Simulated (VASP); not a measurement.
# GW on ZrS2: a test of the settings, part 2 of 3

Aim: test the GW correction to the gap of ZrS2. The starting structure is a cell with measured lattice constants from the literature and the atomic positions of a computed structure of the Materials Project. Cell and atoms stay as given.

VASP 6.6.1.

Results so far: G0W0 (response cutoff 100 eV, 4×4×2 mesh) 2.03 eV; G0W0 (response cutoff 160 eV, 4×4×2 mesh) 2.11 eV.

### Step 4. G0W0 (response cutoff 240 eV, 4×4×2 mesh)

Level of this step: G0W0 on LDA; plane waves and PAW (Zr_sv_GW, S_GW) (VASP).

It reads the orbitals and their derivatives (WAVECAR and WAVEDER) of a run with the empty bands, which follows a ground-state run; neither is shown.

INCAR reads:

```
SYSTEM = ZrS2
PREC = Accurate
ENCUT = 370
ISMEAR = 0
SIGMA = 0.01
LREAL = .FALSE.
GGA = CA
NBANDS = 572
ALGO = EVGW0
NELMGW = 1
ENCUTGW = 240
NOMEGA = 40
PRECFOCK = Fast
NBANDSGW = 20
LWAVE = .FALSE.
LCHARG = .FALSE.
```

POSCAR reads:

```
ZrS2
1.0
    3.6614999931      0.0000000000      0.0000000000
   -1.8307499965      3.1709520100      0.0000000000
    0.0000000000      0.0000000000      5.8270000000
Zr S
1 2
Direct
    0.0000000000      0.0000000000      0.0000000000
    0.3333333333      0.6666666667      0.2379099700
    0.6666666667      0.3333333333      0.7620900300
```

KPOINTS reads:

```
Automatic mesh
0
Gamma
4 4 2
0 0 0
```

The projector-augmented-wave data sets are Zr_sv_GW and S_GW (LDA family, release 64).

On the command line:

```
$ mpirun -np 4 vasp_std
```

What it wrote:

```text
[banner, memory and clock lines left out]
running    4 mpi-ranks, on    1 nodes
[...]
|                                                                             |
|           W    W    AA    RRRRR   N    N  II  N    N   GGGG   !!!           |
|           W    W   A  A   R    R  NN   N  II  NN   N  G    G  !!!           |
|           W    W  A    A  R    R  N N  N  II  N N  N  G       !!!           |
|           W WW W  AAAAAA  RRRRR   N  N N  II  N  N N  G  GGG   !            |
|           WW  WW  A    A  R   R   N   NN  II  N   NN  G    G                |
|           W    W  A    A  R    R  N    N  II  N    N   GGGG   !!!           |
|                                                                             |
|     The default for ENCUTGWSOFT is different in this version of VASP.       |
|     please manually set ENCUTGWSOFT =240 in the INCAR file.                 |
|                                                                             |

 LDA part: xc-table for (Slater(with rela. corr.)+CA(PZ))
[...]
total number of BLAS operations       7020.27 Gflops
NQ=   4    0.2500    0.2500    0.0000,
|.........|.........|.........|.........|.........|.........|.........|.........
 performed       3824000 updates of chi_q(r,r)
 total number of BLAS operations       9946.52 Gflops
NQ=   5    0.0000    0.0000    0.5000,
|.........|.........|.........|.........|.........|.........|.........|.........
 performed       4437000 updates of chi_q(r,r)
 total number of BLAS operations      11585.18 Gflops
NQ=   6    0.2500    0.0000    0.5000,
|.........|.........|.........|.........|.........|.........|.........|.........
 performed       5599000 updates of chi_q(r,r)
 total number of BLAS operations      14627.32 Gflops
NQ=   7    0.5000    0.0000    0.5000,
|.........|.........|.........|.........|.........|.........|.........|.........
 performed       6486000 updates of chi_q(r,r)
 total number of BLAS operations      17016.24 Gflops
NQ=   8    0.2500    0.2500    0.5000,
|.........|.........|.........|.........|.........|.........|.........|.........
 performed       7648000 updates of chi_q(r,r)
 total number of BLAS operations      19952.93 Gflops
 resolving degeneracies of screened two electron integrals

 calculate QP shifts <psi_nk| G(iteration)W_0 |psi_nk>: iteration 1
 entering main loop
[key lines of the parts left out:]
E-fermi :   4.9282
```

Wall time 3 min (4 MPI ranks of Intel Xeon 6975P-C (Granite Rapids), shared host); peak memory 2.1 GiB.

From OUTCAR (step 4):

```text
 QP shifts <psi_nk| G(iteration)W_0 |psi_nk>: iteration 1
 for sc-GW calculations column KS-energies equals QP-energies in previous step
 and V_xc(KS)=  KS-energies - (<T + V_ion + V_H > + <T+V_H+V_ion>^1  + <V_x>^1)
 k-point   1 :       0.0000    0.0000    0.0000
  band No.  KS-energies  QP-energies   sigma(KS)   V_xc(KS)     V^pw_x(r,r')   Z            occupation Imag(sigma)
    ...
      9       1.3703       0.7432     -14.6662     -13.8176     -16.8262       0.7390       2.0000       0.4161
     10       4.3389       3.6206     -14.8075     -13.8541     -16.1255       0.7534       2.0000       0.2368
     11       4.3389       3.6206     -14.8075     -13.8541     -16.1255       0.7534       2.0000       0.2368
     12       4.4753       3.7932     -14.4249     -13.5125     -15.7021       0.7476       2.0000       0.2400
     13       5.8590       6.5697     -13.2671     -14.2044      -8.3207       0.7582       0.0000      -0.3273
     14       5.8590       6.5697     -13.2671     -14.2044      -8.3207       0.7582       0.0000      -0.3273
     15       6.8960       7.5694     -12.8955     -13.7950      -7.6328       0.7487       0.0000      -0.4080
     16       9.6316      10.2531     -13.7599     -14.5811      -8.8844       0.7568       0.0000      -0.3786
    ...

[... 1 part as in an earlier step ...]

[... 2 further parts left out ...]
[key lines of the parts left out:]
E-fermi :   4.9282
```

G0W0 (response cutoff 240 eV, 4×4×2 mesh): the quasiparticle gap on this mesh is 2.143 eV, +1.237 eV from the LDA gap on the same points, with 572 bands.

### Step 5. GW0 with iterated eigenvalues (response cutoff 160 eV, 4×4×2 mesh)

It reads the orbitals and their derivatives (WAVECAR and WAVEDER) of a run with the empty bands, which follows a ground-state run; neither is shown.

INCAR: that of step 4 with these lines changed.

```diff
@@ -7,6 +7,6 @@
 GGA = CA
-NBANDS = 572
+NBANDS = 312
 ALGO = EVGW0
-NELMGW = 1
-ENCUTGW = 240
+NELMGW = 4
+ENCUTGW = 160
 NOMEGA = 40
```

POSCAR is that of step 4.

KPOINTS is that of step 4.

On the command line:

```
$ mpirun -np 4 vasp_std
```

What it wrote:

```text
[banner, memory and clock lines left out]
running    4 mpi-ranks, on    1 nodes
[...]
[... a notice as in an earlier step ...]

 LDA part: xc-table for (Slater(with rela. corr.)+CA(PZ))
 , standard interpolation
 found WAVECAR, reading the header
 POSCAR, INCAR and KPOINTS ok, starting setup
[...]
reading WAVECAR
 the WAVECAR file was read successfully
 initial charge from wavefunction
 available memory per node:     75.98 GB, setting MAXMEM to     77798

 The Fermi energy was updated, please check that it is located mid-gap
 values below the HOMO (VB) or above the LUMO (CB) will cause erroneous energies
 E-fermi :   4.9282

 calculate exact exchange contribution
 the WAVEDER file was read successfully
 [... a notice as in an earlier step ...]

energies w=
    0.000    0.000    0.882    0.000    1.759    0.000    2.626    0.000
    3.478    0.000    4.314    0.000    5.132    0.000    5.931    0.000
    6.712    0.000    7.478    0.000    8.230    0.000    8.972    0.000
[...]
total number of BLAS operations       1093.89 Gflops
NQ=   4    0.2500    0.2500    0.0000,
|.........|.........|.........|.........|.........|.........|.........|.........
 performed       2068000 updates of chi_q(r,r)
 total number of BLAS operations       1596.97 Gflops
NQ=   5    0.0000    0.0000    0.5000,
|.........|.........|.........|.........|.........|.........|.........|.........
 performed       2398000 updates of chi_q(r,r)
 total number of BLAS operations       1874.31 Gflops
NQ=   6    0.2500    0.0000    0.5000,
|.........|.........|.........|.........|.........|.........|.........|.........
 performed       3027000 updates of chi_q(r,r)
 total number of BLAS operations       2383.78 Gflops
NQ=   7    0.5000    0.0000    0.5000,
|.........|.........|.........|.........|.........|.........|.........|.........
 performed       3507000 updates of chi_q(r,r)
 total number of BLAS operations       2729.38 Gflops
NQ=   8    0.2500    0.2500    0.5000,
|.........|.........|.........|.........|.........|.........|.........|.........
 performed       4136000 updates of chi_q(r,r)
 total number of BLAS operations       3213.54 Gflops
 resolving degeneracies of screened two electron integrals

 calculate QP shifts <psi_nk| G(iteration)W_0 |psi_nk>: iteration 4
 entering main loop
```

Elapsed: 4.2 min, on 4 MPI ranks; peak memory 1.1 GiB.

OUTCAR, selected parts (step 5):

```text
 QP shifts <psi_nk| G(iteration)W_0 |psi_nk>: iteration 2
 k-point   1 :       0.0000    0.0000    0.0000
  band No. old QP-enery  QP-energies   sigma(KS)   T+V_ion+V_H  V^pw_x(r,r')   Z            occupation Imag(sigma)
    ...
      9       0.8527       0.7454     -14.4796      15.1878     -16.8262       0.7429       2.0000       0.4445
     10       3.7549       3.6617     -14.5612      18.1930     -16.1255       0.7568       2.0000       0.2709
     11       3.7549       3.6617     -14.5612      18.1930     -16.1255       0.7568       2.0000       0.2709
     12       3.9197       3.8284     -14.1894      17.9877     -15.7021       0.7520       2.0000       0.2732
     13       6.6696       6.7897     -13.2360      20.0634      -8.3207       0.7611       0.0000      -0.3297
     14       6.6696       6.7897     -13.2360      20.0634      -8.3207       0.7611       0.0000      -0.3297
     15       7.6692       7.7967     -12.8520      20.6910      -7.6328       0.7511       0.0000      -0.4118
     16      10.3887      10.4975     -13.6808      24.2127      -8.8844       0.7596       0.0000      -0.3825
    ...

 QP shifts <psi_nk| G(iteration)W_0 |psi_nk>: iteration 3
 k-point   1 :       0.0000    0.0000    0.0000
  band No. old QP-enery  QP-energies   sigma(KS)   T+V_ion+V_H  V^pw_x(r,r')   Z            occupation Imag(sigma)
    ...
      9       0.7454       0.7231     -14.4724      15.1878     -16.8262       0.7433       2.0000       0.4453
     10       3.6617       3.6441     -14.5546      18.1930     -16.1255       0.7573       2.0000       0.2716
     11       3.6617       3.6441     -14.5546      18.1930     -16.1255       0.7573       2.0000       0.2716
     12       3.8284       3.8110     -14.1824      17.9877     -15.7021       0.7528       2.0000       0.2739
     13       6.7897       6.8069     -13.2511      20.0634      -8.3207       0.7612       0.0000      -0.3318
     14       6.7897       6.8069     -13.2511      20.0634      -8.3207       0.7612       0.0000      -0.3318
     15       7.7967       7.8168     -12.8675      20.6910      -7.6328       0.7512       0.0000      -0.4120
     16      10.4975      10.5123     -13.6957      24.2127      -8.8844       0.7590       0.0000      -0.3833
    ...

 QP shifts <psi_nk| G(iteration)W_0 |psi_nk>: iteration 4
 k-point   1 :       0.0000    0.0000    0.0000
  band No. old QP-enery  QP-energies   sigma(KS)   T+V_ion+V_H  V^pw_x(r,r')   Z            occupation Imag(sigma)
    ...
      9       0.7231       0.7183     -14.4712      15.1878     -16.8262       0.7434       2.0000       0.4455
     10       3.6441       3.6404     -14.5538      18.1930     -16.1255       0.7574       2.0000       0.2716
     11       3.6441       3.6404     -14.5538      18.1930     -16.1255       0.7574       2.0000       0.2716
     12       3.8110       3.8074     -14.1816      17.9877     -15.7021       0.7528       2.0000       0.2740
     13       6.8069       6.8090     -13.2537      20.0634      -8.3207       0.7612       0.0000      -0.3321
     14       6.8069       6.8090     -13.2537      20.0634      -8.3207       0.7612       0.0000      -0.3321
     15       7.8168       7.8196     -12.8705      20.6910      -7.6328       0.7513       0.0000      -0.4119
     16      10.5123      10.5140     -13.6981      24.2127      -8.8844       0.7590       0.0000      -0.3831
    ...

[... 3 parts as in an earlier step ...]

[... 1 further part left out ...]
[key lines of the parts left out:]
E-fermi :   4.9282
```

GW0 with iterated eigenvalues (response cutoff 160 eV, 4×4×2 mesh): the quasiparticle gap on this mesh is 2.325 eV, +1.419 eV from the LDA gap on the same points, with 312 bands.

### Step 6. G0W0 (response cutoff 100 eV, 5×5×3 mesh)

It reads the orbitals and their derivatives (WAVECAR and WAVEDER) of a run with the empty bands, which follows a ground-state run; neither is shown.

INCAR: that of step 5 with these lines changed.

```diff
@@ -7,6 +7,6 @@
 GGA = CA
-NBANDS = 312
+NBANDS = 156
 ALGO = EVGW0
-NELMGW = 4
-ENCUTGW = 160
+NELMGW = 1
+ENCUTGW = 100
 NOMEGA = 40
```

POSCAR is that of step 5.

KPOINTS reads:

```
Automatic mesh
0
Gamma
5 5 3
0 0 0
```

On the command line:

```
$ mpirun -np 4 vasp_std
```

What it wrote:

```text
[banner, memory and clock lines left out]
running    4 mpi-ranks, on    1 nodes
[...]
[... a notice as in an earlier step ...]

 LDA part: xc-table for (Slater(with rela. corr.)+CA(PZ))
 , standard interpolation
 found WAVECAR, reading the header
 POSCAR, INCAR and KPOINTS ok, starting setup
[...]
reading WAVECAR
 the WAVECAR file was read successfully
 initial charge from wavefunction
 available memory per node:     75.48 GB, setting MAXMEM to     77289

 The Fermi energy was updated, please check that it is located mid-gap
 values below the HOMO (VB) or above the LUMO (CB) will cause erroneous energies
 E-fermi :   4.9747

 calculate exact exchange contribution
 the WAVEDER file was read successfully
 [... a notice as in an earlier step ...]

energies w=
    0.000    0.000    0.882    0.000    1.758    0.000    2.624    0.000
    3.476    0.000    4.311    0.000    5.128    0.000    5.926    0.000
    6.707    0.000    7.472    0.000    8.224    0.000    8.965    0.000
[...]
total number of BLAS operations        730.60 Gflops
NQ=   8    0.0000    0.2000    0.3333,
|.........|.........|.........|.........|.........|.........|.........|.........
 performed       4648000 updates of chi_q(r,r)
 total number of BLAS operations        846.46 Gflops
NQ=   9    0.4000    0.0000    0.3333,
|.........|.........|.........|.........|.........|.........|.........|.........
 performed       5300000 updates of chi_q(r,r)
 total number of BLAS operations        971.83 Gflops
NQ=  10    0.0000    0.4000    0.3333,
|.........|.........|.........|.........|.........|.........|.........|.........
 performed       5952000 updates of chi_q(r,r)
 total number of BLAS operations       1097.21 Gflops
NQ=  11    0.2000    0.2000    0.3333,
|.........|.........|.........|.........|.........|.........|.........|.........
 performed       6679000 updates of chi_q(r,r)
 total number of BLAS operations       1238.79 Gflops
NQ=  12    0.4000    0.2000    0.3333,
|.........|.........|.........|.........|.........|.........|.........|.........
 performed       7406000 updates of chi_q(r,r)
 total number of BLAS operations       1378.55 Gflops
 resolving degeneracies of screened two electron integrals

 calculate QP shifts <psi_nk| G(iteration)W_0 |psi_nk>: iteration 1
 entering main loop
```

Run time: 1.7 min. Hardware: 4 MPI ranks; peak memory 0.94 GiB; 6.6 min of CPU time.

Parts of OUTCAR (step 6):

```text
 QP shifts <psi_nk| G(iteration)W_0 |psi_nk>: iteration 1
 for sc-GW calculations column KS-energies equals QP-energies in previous step
 and V_xc(KS)=  KS-energies - (<T + V_ion + V_H > + <T+V_H+V_ion>^1  + <V_x>^1)
 k-point   1 :       0.0000    0.0000    0.0000
  band No.  KS-energies  QP-energies   sigma(KS)   V_xc(KS)     V^pw_x(r,r')   Z            occupation Imag(sigma)
    ...
      9       1.3673       1.0570     -14.2321     -13.8137     -16.7935       0.7416       2.0000       0.4399
     10       4.3261       4.0033     -14.2783     -13.8519     -15.9695       0.7569       2.0000       0.2373
     11       4.3261       4.0033     -14.2783     -13.8519     -15.9695       0.7569       2.0000       0.2373
     12       4.4654       4.1422     -13.9443     -13.5146     -15.6418       0.7519       2.0000       0.2485
     13       5.8715       6.8644     -12.8995     -14.2024      -8.4166       0.7621       0.0000      -0.3197
     14       5.8715       6.8644     -12.8995     -14.2024      -8.4166       0.7621       0.0000      -0.3197
     15       6.9079       7.8650     -12.5220     -13.7945      -7.7227       0.7521       0.0000      -0.4032
     16       9.6320      10.6488     -13.2429     -14.5780      -8.8892       0.7616       0.0000      -0.3871
    ...

[... 1 part as in an earlier step ...]

[... 2 further parts left out ...]
[key lines of the parts left out:]
E-fermi :   4.9747
```

G0W0 (response cutoff 100 eV, 5×5×3 mesh): the quasiparticle gap on this mesh is 2.163 eV, +1.144 eV from the LDA gap on the same points, with 156 bands.

### Going back to the frequency grid

The log of the run of step 5 flags a fault:

```text
 -----------------------------------------------------------------------------
|                                                                             |
|           W    W    AA    RRRRR   N    N  II  N    N   GGGG   !!!           |
|           W    W   A  A   R    R  NN   N  II  NN   N  G    G  !!!           |
|           W    W  A    A  R    R  N N  N  II  N N  N  G       !!!           |
|           W WW W  AAAAAA  RRRRR   N  N N  II  N  N N  G  GGG   !            |
|           WW  WW  A    A  R   R   N   NN  II  N   NN  G    G                |
|           W    W  A    A  R    R  N    N  II  N    N   GGGG   !!!           |
|                                                                             |
|     Automatic setting of frequency mesh for GW failed. Frequency mesh       |
|     properly not suitable for determining QP energies. Consider             |
|     increasing number of kpoints.                                           |
|                                                                             |
 -----------------------------------------------------------------------------
```

The input set NOMEGA = 40 and nothing else about the grid, which reaches 308 eV with a spacing of 0.73 eV near 10 eV. Its first step, 0.88 eV, is too large beside a starting gap of 0.91 eV. The warning suggests more k points, but the grid itself can be refined on the same mesh. Unless CSHIFT is set, fewer frequencies also mean a wider broadening of the response, and a wide broadening shifts the quasiparticle levels.

The cure is more frequencies, with the end of the grid's dense part (OMEGAMAX) set by hand. CSHIFT is fixed as well, or the broadening would change with every grid. After a fresh ground state and empty bands, the GW step runs with these changes:

```diff
-NOMEGA = 40
+NOMEGA = 384
+MAXMEM = 1400
+OMEGAMAX = 30
+CSHIFT = 0.2
```

MAXMEM only caps each rank's memory. Started by `mpirun -np 8 vasp_std`, it gives these band edges in OUTCAR:

```text
 k-point   1 :       0.0000    0.0000    0.0000
  band No. old QP-enery  QP-energies   sigma(KS)   T+V_ion+V_H  V^pw_x(r,r')   Z            occupation Imag(sigma)
    ...
     12       3.9571       3.9541     -14.0349      17.9878     -15.7022       0.7286       2.0000       0.0393
    ...
 k-point   7 :       0.5000    0.0000    0.5000
  band No. old QP-enery  QP-energies   sigma(KS)   T+V_ion+V_H  V^pw_x(r,r')   Z            occupation Imag(sigma)
    ...
     13       6.0003       6.0032     -12.5202      18.5244      -8.0297       0.7415       0.0000      -0.0518
```

All runs of the test:

| run | NOMEGA | OMEGAMAX (eV) | CSHIFT (eV) | spacing near 10 eV (eV) | grid warning | gap (eV) | wall time |
| --- | --- | --- | --- | --- | --- | --- | --- |
| first run | 40 | default | default | 0.73 | yes | 2.325 | 4.2 min |
| the same again | 40 | default | default | 0.73 | yes | 2.326 | 5 min |
| test | 192 | 30 | 0.4 | 0.30 | no | 2.084 | 7.7 min |
| test | 192 | 30 | 0.2 | 0.30 | no | 2.045 | 8.5 min |
| rerun | 384 | 30 | 0.2 | 0.15 | no | 2.049 | 12 min |
| test | 384 | 30 | 0.1 | 0.15 | no | 2.035 | 12 min |

Doubling the grid from 192 to 384 points moves the gap by 4 meV, and the warning is gone. Halving the broadening from 0.4 to 0.2 eV moves it by 39 meV, and halving it again by 15 meV. So the frequency integration is now good to about 0.04 eV. Differences are taken before rounding. The first run was on 4 MPI ranks of Intel Xeon 6975P-C (Granite Rapids), shared host. The new runs used another build of VASP 6.6.1, on 8 MPI ranks of AMD EPYC (Zen 4) in a virtual machine, shared host.

Each of these GW runs was repeated in this way:

| run | first gap (eV) | rerun (eV) | change (eV) | direct gap (eV) | NOMEGA | last doubling (eV) | wall time, on various hosts |
| --- | --- | --- | --- | --- | --- | --- | --- |
| G0W0 on LDA, 156 bands, ENCUTGW 100 eV, 4×4×2 mesh | 2.030 | 1.785 | -0.245 | 2.686 → 2.416 | 40 → 384 | +0.001 | 30 s (4 ranks) → 43 s (6 ranks) |
| G0W0 on LDA, 312 bands, ENCUTGW 160 eV, 4×4×2 mesh | 2.107 | 1.855 | -0.252 | 2.750 → 2.475 | 40 → 384 | -0.002 | 66 s (4 ranks) → 2 min (8 ranks) |
| evGW0 on LDA, 312 bands, ENCUTGW 160 eV, 4×4×2 mesh (step 5) | 2.325 | 2.049 | -0.276 | 3.002 → 2.701 | 40 → 384 | +0.004 | 4.2 min (4 ranks) → 12 min (8 ranks) |
| G0W0 on LDA, 572 bands, ENCUTGW 240 eV, 4×4×2 mesh (step 4) | 2.143 | 1.887 | -0.256 | 2.776 → 2.496 | 40 → 384 | -0.002 | 3 min (4 ranks) → 11 min (13 ranks) |
| G0W0 on LDA, 156 bands, ENCUTGW 100 eV, 5×5×3 mesh (step 6) | 2.163 | 1.934 | -0.229 | 2.722 → 2.473 | 40 → 384 | 0.000 | 1.7 min (4 ranks) → 3.3 min (6 ranks) |

The coarse grids put every gap too high, by 0.23 to 0.28 eV. The reruns' values replace them. The error isn't the same in every run: differences between these gaps change by up to 0.05 eV, so comparisons between the runs should be read from the reruns too. Anything else that rests on VASP's first quasiparticle levels still carries the first grid's error. The reruns keep the bands, response cutoff and k mesh of the first, so they say nothing about convergence in those.

(Part 2 of 3 ends here.)

[Lines on the potential files, build, host, timing and source positions are cut from VASP's logs without a mark.]

[Logs are printed without paths, hosts, clocks, repeated set-up lines and the standing remarks that a program may print on its own settings, such as how far it seeks lower states.]

[Hosts, paths, dates, database ids (printed as entryN), source tags and the programs' standing remarks are cut or masked in the printed files.]
